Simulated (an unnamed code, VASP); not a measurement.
**BP in two plane-wave programs**

One calculation is typed for both programs; each brings its own data sets. How far apart do they land? The cell is taken from a series of runs on this material, whose earlier steps may have relaxed, scaled, displaced or heated it; both programs get it as it stands.

Program: the unnamed code. Level of theory: plane waves, with VASP 6.6.1 beside it; LDA. Results are calculated unless marked as measured.

## Step 1: The starting structure

The cell holds 2 atoms: 1 B and 1 P. Its edges and angles: a = 3.084 Å, b = 3.084 Å, c = 23.800 Å, α = 90.0°, β = 90.0°, γ = 120.0°. Vacuum lies along c.

As a file:

```cif
data_structure
_symmetry_space_group_name_H-M 'P 1'
_symmetry_Int_Tables_number 1
_cell_length_a 3.0837
_cell_length_b 3.0837
_cell_length_c 23.8000
_cell_angle_alpha 90.000
_cell_angle_beta 90.000
_cell_angle_gamma 120.000
_cell_volume 196.00
loop_
_atom_site_label
_atom_site_type_symbol
_atom_site_fract_x
_atom_site_fract_y
_atom_site_fract_z
_atom_site_occupancy
B1 B 0.33333 0.66667 0.42017 1
P2 P 0.66667 0.33333 0.42017 1
```

## Step 2: unnamed code: zone-centre phonons, LDA, pair 1

The unnamed code runs on its PAW soft_1 files.

Second derivatives magnify differences that forces hide, and they need a tight electronic threshold.

The input, input.yaml:

```yaml
crystal:
  lattice:
    - [3.0837028154, 0.0, 0.0]
    - [-1.5418514077, 2.6705649759, 0.0]
    - [0.0, 0.0, 23.8]
  atoms:
    - { symbol: B, position: [0.3333333333, 0.6666666667, 0.4201680672] }
    - { symbol: P, position: [0.6666666667, 0.3333333333, 0.4201680672] }
  periodic: [true, true, false]
kpoints:
  mp_grid: { grid: [12, 12, 1] }
hamiltonian:
  xc: lda
  pseudopotentials: { kind: paw, paw: { folder: soft_1 }, xc_functional: pbe }
scf:
  occupations: { method: fixed }
output:
  eigenvalues: true
phonons:
  method: dfpt
```

On the command line:

```bash
> dft run input.yaml --threads 4 --pin off --max-ram 16384MiB --backend cpu --events-out ev --progress --plain --runs-dir out
```

Numbers of over 12 decimals in the logs are rounded to 6 here.

The program printed:

```text
Warning: crystal.symmetry: narrowed to the stabiliser of the run's FFT grids — unitary ops 12 → 6. A phonons.method: dfpt run fills in the rows of the dynamical matrix that it does not solve by its symmetry operations, which is exact only for operations that map its FFT grids onto themselves: filled in by any other, the frequencies could depend on the order in which like atoms are typed, or, by more than the grids' own error, on where the crystal sits among the grids' points. Excluded: 6 operations. The run can therefore solve more perturbations, solve them on more k-points, or both, and cost more. [rest of the remark cut]
Engine: dft, aarch64-unknown-linux-gnu
Pseudopotentials: kind: paw
Pseudopotential: B, paw, valence charge 3, recommended cutoff 420 eV (normal), soft_1/B.paw
Pseudopotential: P, paw, valence charge 5, recommended cutoff 420 eV (normal), soft_1/P.paw
Functional definition: SPW92
  exchange = slater_x
  correlation = pw_c
Crystal: 2 atoms, lattice volume = 195.998 Å³
Basis set: ecut = 420 eV, 3823 PW (Γ), exchange–correlation on 48×48×320 points (8 copies of the dense FFT grid, shifted against one another)
Bands: 8, of which v1, the nominal top of the filled ones, is band 4 counted from 1 (3 counted from 0)
Symmetry: 12 space group operations
k-points: 43 of 144 (irreducible under 2 space group operations, time reversal used)
Non-local potential: B, projectors of the file, l = 0: 2, l = 1: 2, l = 2: 1
Non-local potential: P, projectors of the file, l = 0: 2, l = 1: 2, l = 2: 1
PAW form: soft (Blöchl's): semilocal exchange-correlation on the pseudo side does not see the compensation charge
PAW frozen core: B, regenerated for the run's functional, and the local potential with it (the file was generated under x = pbe(κ = 0.804, μ = 0.219515), c = pbe(β = 0.066725))
PAW frozen core: P, regenerated for the run's functional, and the local potential with it (the file was generated under x = pbe(κ = 0.804, μ = 0.219515), c = pbe(β = 0.066725))
PAW one-centre angular grid: B, 110 points (default); XC on 64 Gauss nodes
PAW one-centre angular grid: P, 110 points (default); XC on 64 Gauss nodes
Initial density: superposition of atomic densities (neutral atoms: chi_scale 0, normalization atom)
Initial wavefunctions: pseudopotential atomic-orbital guess
Functional: x = slater, c = lda
SCF iter   1: F=—  HF=-876.812943 eV  |F-HF|=—  |Δ(HF+E_count)|=         —  Δρ=3.87e-2  dr2=3.69e0  ethr=3.10e-3  ⟨swp⟩=8.3  Hψ=3303  notcnv=0  defer=82
preconditioner: auto → none  [insulator: Δε(μ)=0.348 eV  Ē_g=12.706 eV  n_scr=12 (ndim 8)  ℏωp=7.5 eV  f_vac=0.770  ε∞_Penn≈1.3]
SCF iter   2: F=—  HF=-875.598047 eV  |F-HF|=—  |Δ(HF+E_count)|=    1.21e0  Δρ=1.40e-2  dr2=3.46e-1  ethr=3.10e-3  ⟨swp⟩=5.1  Hψ=1407  notcnv=0  defer=86
SCF iter   3: F=—  HF=-875.490360 eV  |F-HF|=—  |Δ(HF+E_count)|=   1.08e-1  Δρ=5.14e-3  dr2=2.81e-2  ethr=3.10e-3  ⟨swp⟩=2.5  Hψ=898  notcnv=0  defer=79
SCF iter   4: F=—  HF=-875.483329 eV  |F-HF|=—  |Δ(HF+E_count)|=   7.03e-3  Δρ=2.13e-3  dr2=5.21e-3  ethr=3.51e-4  ⟨swp⟩=2.5  Hψ=550  notcnv=0  defer=84
SCF iter   5: F=—  HF=-875.482189 eV  |F-HF|=—  |Δ(HF+E_count)|=   1.14e-3  Δρ=2.66e-4  dr2=6.25e-5  ethr=6.51e-5  ⟨swp⟩=2.7  Hψ=648  notcnv=0  defer=86
SCF iter   6: F=—  HF=-875.482182 eV  |F-HF|=—  |Δ(HF+E_count)|=   6.76e-6  Δρ=7.02e-5  dr2=7.81e-6  ethr=7.81e-7  ⟨swp⟩=3.2  Hψ=708  notcnv=0  defer=86
SCF iter   7: F=—  HF=-875.482179 eV  |F-HF|=—  |Δ(HF+E_count)|=   2.93e-6  Δρ=5.36e-6  dr2=5.50e-8  ethr=9.76e-8  ⟨swp⟩=2.7  Hψ=552  notcnv=0  defer=86
SCF iter   8: F=—  HF=-875.482185 eV  |F-HF|=—  |Δ(HF+E_count)|=   5.95e-6  Δρ=8.14e-7  dr2=1.72e-9  ethr=6.87e-10  ⟨swp⟩=3.6  Hψ=701  notcnv=0  defer=79
SCF iter   9: F=-875.482185 eV  HF=-875.482185 eV  |F-HF|=1.43e-11  |Δ(HF+E_count)|=  6.65e-10  Δρ=4.29e-8  dr2=1.62e-12  ethr=1.25e-12  ⟨swp⟩=20.1  Hψ=4569  notcnv=0
SCF 1 converged in 9 iterations: F = -875.482185 eV  dr2 = 1.62e-12
  greatest PAW one-centre occupation: 0.774 electrons in one spin orbital (limit 2), on the P atom at site 1 (counted from 0), in its partial waves of l = 0
DFPT response loops at Γ: preconditioner auto → none (the input reference at scf.mixing.eps_inf says where Resta's filter doesn't serve); β = 0.50; Broyden in place of MSR1
SCF converged after 9 iterations
Free energy (F): -875.482185 eV
Harris-Foulkes:  -875.482185 eV  (|F-HF|=1.43e-11)
Internal energy: -875.482185 eV  (E = F + TS)
E sigma→0 (E₀):  -875.482185 eV
Fermi energy:    -5.096003 eV
--- Per-component energies (eV) ---
  E_band       = -91.289189
  E_kinetic    = 122.994636
  E_local      = -3822.272785  (includes V_loc(G=0)·N_el)
  E_nonlocal   = 43.321551
  E_hartree    = 1838.580290
  E_xc         = -105.700667
  E_vxc        = -100.786265  (∫ρ·V_xc dr)
  E_paw        = -601.884025  (= ΣΔE_a)
  E_vpaw       = -11.706902  (= ΣTr[D̂ρ^β])
  E_aug_tail   = 0.000008  (compensation charges beyond the density's cutoff)
  E_ewald      = 1649.315620
  E_core_change = 0.163186  (= ΣΔE_core)
  E_smearing   = -0.000000  (= −TS)
  E_closure    = 0.000000  (closes the sum)
  Σ components = -875.482185   (vs F -875.482185, Δ=0.00e0)
--- Band table (eV; the first three rows and the last of 43) ---
  k-point 0: bands = ["-19.4057", "-9.8465", "-6.7264", "-6.7264", "-1.6267 (-1.6268°)", "-0.2535", "-0.1613", "-0.1613"]
  k-point 1: bands = ["-19.2907", "-9.7199", "-7.2613", "-6.9556", "-1.4955 (-1.4955°)", "-0.3345 (-0.3345°)", "-0.1105", "0.3105"]
  k-point 2: bands = ["-18.9485", "-9.3428", "-8.5592", "-7.4805", "-1.1473 (-1.1473°)", "-0.6731 (-0.6731°)", "0.3155", "1.0208"]
  k-point 42: bands = ["-16.5517", "-12.4379", "-10.9222", "-6.6459", "-2.8084", "1.3222", "1.9491", "2.1285"]
  ° read free of the cell's end (the report's vacuum.weakly_bound_levels)
--- Phonons (Γ-DFPT): 4 representative perturbations + reference, on 43 of 144 k-points (Σ response iterations 16) ---
  ASR residual: 6.124e-5 → 0.000e0 eV/Å²; symmetrization residual: 1.907e-6 eV/Å²
  The last average, over the group as it would stand without the narrowing to the FFT grids, took up to 1.421e-14 eV/Å² of the zone centre's force constants
  ASR residual per site (eV/Å²): 5.73e-5 6.12e-5
  Γ frequencies (cm⁻¹): 0.00 0.00 0.00 273.25 1095.02 1095.02
  non-analytic LO–TO correction: not included (Born effective charges unavailable; polar crystals: no LO–TO splitting at Γ)
```

The job ended after 8.8 s (4 threads of Arm Neoverse V1, shared host; peak memory 0.54 GiB).

(Part 1 of 3 ends here.)

[Lines on the potential files, build, host, timing and source positions are cut from VASP's logs without a mark.]

[Logs are printed without paths, hosts, clocks, repeated set-up lines and the standing remarks that a program may print on its own settings, such as how far it seeks lower states.]

[Hosts, paths, dates, database ids (printed as entryN), source tags and the programs' standing remarks are cut or masked in the printed files.]

[VASP runs that did not converge can be left out without a line of their own.]
